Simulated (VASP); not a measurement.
Crystal: MgO.

```
Mg O
1.0
    -0.05338    2.13515    2.13515
     2.13515   -0.05338    2.13515
     2.08177    2.08177    0.00000
Mg O
1 1
Direct
  0.00000 0.00000 0.00000
  0.50000 0.50000 0.50000
```

This cell differs from its parent crystal: strain -0.0500 x Voigt [0, 0, 0, 0, 0, 1].

Base run:

| Item | Value |
| --- | --- |
| Program | VASP 6.6.1 |
| Functional | LDA |
| Potentials or basis | VASP PAW LDA potentials, release 64 (Mg_sv, O) |
| Cutoff | 600 eV |
| k mesh | 10 × 10 × 10 |
| Occupations | gaussian, width 0.05 eV |
| Spin | no spin polarisation |

Its results: band gap on the k mesh 4.08 eV, direct; pressure -11.3 GPa.

Q: The run is repeated on the same cell with these changes: potentials or basis from VASP PAW LDA potentials, release 64 (Mg_sv, O) to VASP PAW LDA potentials, release 64 (Mg, O); cutoff from 600 eV to 520 eV; further incar settings from ALGO = Normal; EDIFF = 1e-06; NBANDS = 15 to ALGO = Normal; EDIFF = 1e-06; NBANDS = 11; valence electrons from 16 to 8. What comes out?

A: Band gap on the k mesh 4.05 eV, direct; pressure -13.1 GPa.

Caveats: the cutoff is under 1.25 times the usual one of these potentials, so pressure, stress and relaxed cells hold a basis-set (Pulay) error (some runs).


Refining the calculation:

There is a fault in the input of one of the VASP runs behind these results (MgO, LDA, 10×10×10 mesh, Mg_sv). ENCUT = 600 eV leaves little margin over the default cutoff (ENMAX) of the Mg_sv potential. An incomplete basis shows most in the stress, where it acts as a false pressure (Pulay stress), and so also in a relaxed cell. The usual choice for stresses is about 1.3 times the largest ENMAX.

The run was repeated with this line in the INCAR, all else as before:

```
ENCUT = 650
```

|  | first run | second run |
| --- | --- | --- |
| pressure (GPa) | -11.35 | -11.69 |
| gap on the k mesh (eV) | 4.08 | 4.07 |

With the change the pressure falls by 0.34 GPa. As far as this setting goes, the second run's values are the better ones. The other settings and the input cell are as before, and weren't tested.

Both runs used VASP 6.6.1, the later one in a build with local bug fixes that don't change this comparison. The second took 47 s on one core of an Intel Xeon Platinum 8375C, on a shared host.

Command line of the runs: `mpirun -np 1 vasp_std > vasp.out`
